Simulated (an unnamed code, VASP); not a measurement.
# Te2Pt in two plane-wave programs

One calculation is typed for both programs; each brings its own data sets. How far apart do they land? The cell is taken from a series of runs on this material, whose earlier steps may have relaxed, scaled, displaced or heated it; both programs get it as it stands.

Method: plane waves, with VASP 6.6.1 beside it; PBE, in the unnamed code.

**1. Set-up**

The cell holds 3 atoms: 1 Pt and 2 Te. Cell: a = 4.060 Å, b = 4.060 Å, c = 31.000 Å, α = 90.0°, β = 90.0°, γ = 120.0°. Vacuum lies along c.

As a file:

```cif
data_structure
_symmetry_space_group_name_H-M 'P 1'
_symmetry_Int_Tables_number 1
_cell_length_a 4.0597
_cell_length_b 4.0597
_cell_length_c 31.0000
_cell_angle_alpha 90.000
_cell_angle_beta 90.000
_cell_angle_gamma 120.000
_cell_volume 442.47
loop_
_atom_site_label
_atom_site_type_symbol
_atom_site_fract_x
_atom_site_fract_y
_atom_site_fract_z
_atom_site_occupancy
Pt1 Pt 0.33333 0.66667 0.32258 1
Te2 Te 0.66667 0.33333 0.36977 1
Te3 Te 0.66667 0.33333 0.27539 1
```

**2. The unnamed code: zone-centre phonons, PBE**

The unnamed code runs on its PAW soft_1 files.

Second derivatives magnify differences that forces hide, and they need a tight electronic threshold.

The input, input.yaml:

```yaml
crystal:
  lattice:
    - [4.0597204668, 0.0, 0.0]
    - [-2.0298602334, 3.5158210565, 0.0]
    - [0.0, 0.0, 31.0]
  atoms:
    - { symbol: Pt, position: [0.3333333333, 0.6666666667, 0.3225806452] }
    - { symbol: Te, position: [0.6666666667, 0.3333333333, 0.3697730523] }
    - { symbol: Te, position: [0.6666666667, 0.3333333333, 0.2753882381] }
  periodic: [true, true, false]
kpoints:
  mp_grid: { grid: [12, 12, 1] }
hamiltonian:
  xc: pbe
  pseudopotentials: { kind: paw, paw: { folder: soft_1 } }
scf:
  occupations: { method: methfessel_paxton, width: 0.2 }
output:
  eigenvalues: true
phonons:
  method: dfpt
```

Run with:

```bash
> dft run input.yaml --threads 4 --pin off --max-ram 16384MiB --backend cpu --events-out ev --progress --plain --runs-dir out
```

Numbers of over 12 decimals in the logs are rounded to 6 here.

The log of the run:

```text
Warning: crystal.symmetry: narrowed to the stabiliser of the run's FFT grids — unitary ops 12 → 6. A phonons.method: dfpt run fills in the rows of the dynamical matrix that it does not solve by its symmetry operations, which is exact only for operations that map its FFT grids onto themselves: filled in by any other, the frequencies could depend on the order in which like atoms are typed, or, by more than the grids' own error, on where the crystal sits among the grids' points. Excluded: 6 operations. The run can therefore solve more perturbations, solve them on more k-points, or both, and cost more. [rest of the remark cut]
Engine: dft, aarch64-unknown-linux-gnu
Pseudopotentials: kind: paw
Pseudopotential: Pt, paw, valence charge 18, recommended cutoff 420 eV (normal), soft_1/Pt.paw
Pseudopotential: Te, paw, valence charge 16, recommended cutoff 420 eV (normal), soft_1/Te.paw
Functional definition: PBE
  parameter kappa = 0.804
  parameter beta = 0.066725
  exchange = pbe_x(kappa = kappa, mu = beta*pi^2/3)
  correlation = pbe_c(beta = beta)
Crystal: 3 atoms, lattice volume = 442.471 Å³
Basis set: ecut = 420 eV, 8635 PW (Γ), exchange–correlation on 60×60×432 points (8 copies of the dense FFT grid, shifted against one another)
Bands: 30, of which v1, the nominal top of the filled ones, is band 25 counted from 1 (24 counted from 0)
Symmetry: 12 space group operations
k-points: 43 of 144 (irreducible under 2 space group operations, time reversal used)
Non-local potential: Pt, projectors of the file, l = 0: 3, l = 1: 2, l = 2: 2, l = 3: 1
Non-local potential: Te, projectors of the file, l = 0: 2, l = 1: 2, l = 2: 2, l = 3: 1
PAW form: soft (Blöchl's): semilocal exchange-correlation on the pseudo side does not see the compensation charge
PAW one-centre angular grid: Pt, 590 points (default); XC on 64 Gauss nodes
PAW one-centre angular grid: Te, 590 points (default); XC on 64 Gauss nodes
Initial density: superposition of atomic densities (neutral atoms: chi_scale 0, normalization atom)
Initial wavefunctions: pseudopotential atomic-orbital guess
Functional: x = pbe(κ = 0.804, μ = 0.219515), c = pbe(β = 0.066725)
iter 1 solved again at ethr=2.11e-3 eV; its pass at ethr=3.10e-3 eV (dr2=1.06e0 eV) is discarded
SCF iter   1: F=—  HF=-26485.217260 eV  |F-HF|=—  |Δ(HF+E_count)|=         —  Δρ=1.74e-2  dr2=1.08e0  ethr=2.11e-3  ⟨swp⟩=1.7  Hψ=10347  notcnv=0
preconditioner: auto → LDOS  [metal: Δε(μ)=0.037 eV  Ē_g=7.886 eV  σ=0.200 eV  W_gap=0.16  n_scr=60 (ndim 8)  ℏωp=8.3 eV  f_vac=0.772  D(μ)=1.80/eV (n_scr^D=8)  β→1.0]
SCF iter   2: F=—  HF=-26485.060417 eV  |F-HF|=—  |Δ(HF+E_count)|=   1.57e-1  S|Δr|=    0.00e0  Δρ=9.74e-3  dr2=4.25e-1  ethr=2.11e-3  ⟨swp⟩=3.4  Hψ=3716  notcnv=0
SCF iter   3: F=—  HF=-26484.953215 eV  |F-HF|=—  |Δ(HF+E_count)|=   1.07e-1  S|Δr|=    0.00e0  Δρ=1.32e-3  dr2=1.55e-2  ethr=8.51e-4  ⟨swp⟩=3.0  Hψ=3133  notcnv=0
SCF iter   4: F=—  HF=-26484.949377 eV  |F-HF|=—  |Δ(HF+E_count)|=   3.84e-3  S|Δr|=    0.00e0  Δρ=6.16e-4  dr2=2.39e-3  ethr=3.10e-5  ⟨swp⟩=3.5  Hψ=2831  notcnv=0
SCF iter   5: F=—  HF=-26484.948872 eV  |F-HF|=—  |Δ(HF+E_count)|=   5.05e-4  S|Δr|=    0.00e0  Δρ=1.89e-4  dr2=5.41e-4  ethr=4.78e-6  ⟨swp⟩=3.0  Hψ=2547  notcnv=0
SCF iter   6: F=—  HF=-26484.948813 eV  |F-HF|=—  |Δ(HF+E_count)|=   5.89e-5  S|Δr|=    0.00e0  Δρ=4.76e-5  dr2=2.78e-5  ethr=1.08e-6  ⟨swp⟩=3.3  Hψ=2109  notcnv=0
SCF iter   7: F=—  HF=-26484.948808 eV  |F-HF|=—  |Δ(HF+E_count)|=   5.58e-6  S|Δr|=    0.00e0  Δρ=1.78e-5  dr2=2.93e-6  ethr=5.56e-8  ⟨swp⟩=3.0  Hψ=2127  notcnv=0
SCF iter   8: F=—  HF=-26484.948917 eV  |F-HF|=—  |Δ(HF+E_count)|=   1.10e-4  S|Δr|=    0.00e0  Δρ=2.29e-6  dr2=4.13e-8  ethr=5.86e-9  ⟨swp⟩=3.0  Hψ=2153  notcnv=0
SCF iter   9: F=—  HF=-26484.948918 eV  |F-HF|=—  |Δ(HF+E_count)|=   2.11e-7  S|Δr|=    0.00e0  Δρ=6.65e-7  dr2=2.81e-9  ethr=8.27e-11  ⟨swp⟩=3.4  Hψ=2964  notcnv=0
SCF iter  10: F=—  HF=-26484.948918 eV  |F-HF|=—  |Δ(HF+E_count)|=   7.07e-9  S|Δr|=    0.00e0  Δρ=1.81e-7  dr2=1.89e-10  ethr=5.62e-12  ⟨swp⟩=3.5  Hψ=2842  notcnv=0
SCF iter  11: F=-26484.948918 eV  HF=-26484.948918 eV  |F-HF|=9.46e-11  |Δ(HF+E_count)|=   1.94e-9  S|Δr|=    0.00e0  Δρ=4.38e-8  dr2=9.55e-12  ethr=1.00e-12  ⟨swp⟩=14.1  Hψ=10973  notcnv=0
SCF 1 converged in 11 iterations: F = -26484.948918 eV  dr2 = 9.55e-12
  greatest PAW one-centre occupation: 1.000 electrons in one spin orbital (limit 2), on the Pt atom at site 0 (counted from 0), in its partial waves of l = 0
DFPT response loops at Γ: preconditioner auto → none (partly filled bands, converged f_vac=0.775); β = 0.50; Broyden in place of MSR1
SCF converged after 11 iterations
Stability not checked: this state was not tested for a lower state beside it, because cold or Methfessel-Paxton smearing, or corrected tetrahedra, fill the levels in a way that the test cannot read (fill_not_monotonic; see scf.lower_state_search)
Free energy (F): -26484.948918 eV
Harris-Foulkes:  -26484.948918 eV  (|F-HF|=9.46e-11)
Internal energy: -26484.944380 eV  (E = F + TS)
E sigma→0 (E₀):  -26484.947783 eV
Entropy (-TS):   -0.004537 eV (-1.512 meV/atom)
Fermi energy:    -3.831498 eV
--- Per-component energies (eV) ---
  E_band       = -1575.413325
  E_kinetic    = 939.869067
  E_local      = -105064.402399  (includes V_loc(G=0)·N_el)
  E_nonlocal   = 333.770951
  E_hartree    = 51897.468548
  E_xc         = -476.022504
  E_vxc        = -473.395693  (∫ρ·V_xc dr)
  E_paw        = -18824.584843  (= ΣΔE_a)
  E_vpaw       = -1106.193605  (= ΣTr[D̂ρ^β])
  E_aug_tail   = 0.001284  (compensation charges beyond the density's cutoff)
  E_ewald      = 44708.955516
  E_smearing   = -0.004537  (= −TS)
  E_closure    = -0.000000  (closes the sum)
  Σ components = -26484.948918   (vs F -26484.948918, Δ=0.00e0)
--- Band table (eV; the first three rows and the last of 43) ---
  k-point 0: bands = [... 21 lower, -6.3535, -4.5994, -3.3613, -3.3613, -3.2584, -3.2584, -2.1630, -0.5498, ... 1 higher]
  k-point 1: bands = [... 21 lower, -6.4163, -4.5475, -3.8370, -3.5419, -3.5398, -3.2182, -1.6656 (-1.6656°), -0.4816, ... 1 higher]
  k-point 2: bands = [... 21 lower, -6.6060, -4.6542, -4.5403, -3.9910, -3.8545, -3.1150, -1.0307 (-1.0307°), -0.3024, ... 1 higher]
  k-point 42: bands = [... 21 lower, -7.3032, -6.6857, -6.2413, -5.3817, -3.6276, -2.6026, -0.6678, 0.7823, ... 1 higher]
  ° read free of the cell's end (the report's vacuum.weakly_bound_levels)
--- Phonons (Γ-DFPT): 6 representative perturbations + reference, on 43 of 144 k-points (Σ response iterations 31) ---
  ASR residual: 1.564e-4 → 0.000e0 eV/Å²; symmetrization residual: 5.782e-5 eV/Å²
  The last average, over the group as it would stand without the narrowing to the FFT grids, took up to 4.938e-6 eV/Å² of the zone centre's force constants
  ASR residual per site (eV/Å²): 1.56e-4 1.56e-4 1.50e-4
  Γ frequencies (cm⁻¹): 0.00 0.00 0.00 81.77 81.77 99.72 103.77 103.77 155.34
  non-analytic LO–TO correction: not included (Born effective charges unavailable; polar crystals: no LO–TO splitting at Γ)
```

The job ended after 2.9 min (4 threads of Arm Neoverse V1, shared host; peak memory 2.1 GiB).

(Part 1 of 2 ends here.)

[Lines on the potential files, build, host, timing and source positions are cut from VASP's logs without a mark.]

[Logs are printed without paths, hosts, clocks, repeated set-up lines and the standing remarks that a program may print on its own settings, such as how far it seeks lower states.]

[Hosts, paths, dates, database ids (printed as entryN), source tags and the programs' standing remarks are cut or masked in the printed files.]

[VASP runs that did not converge can be left out without a line of their own.]
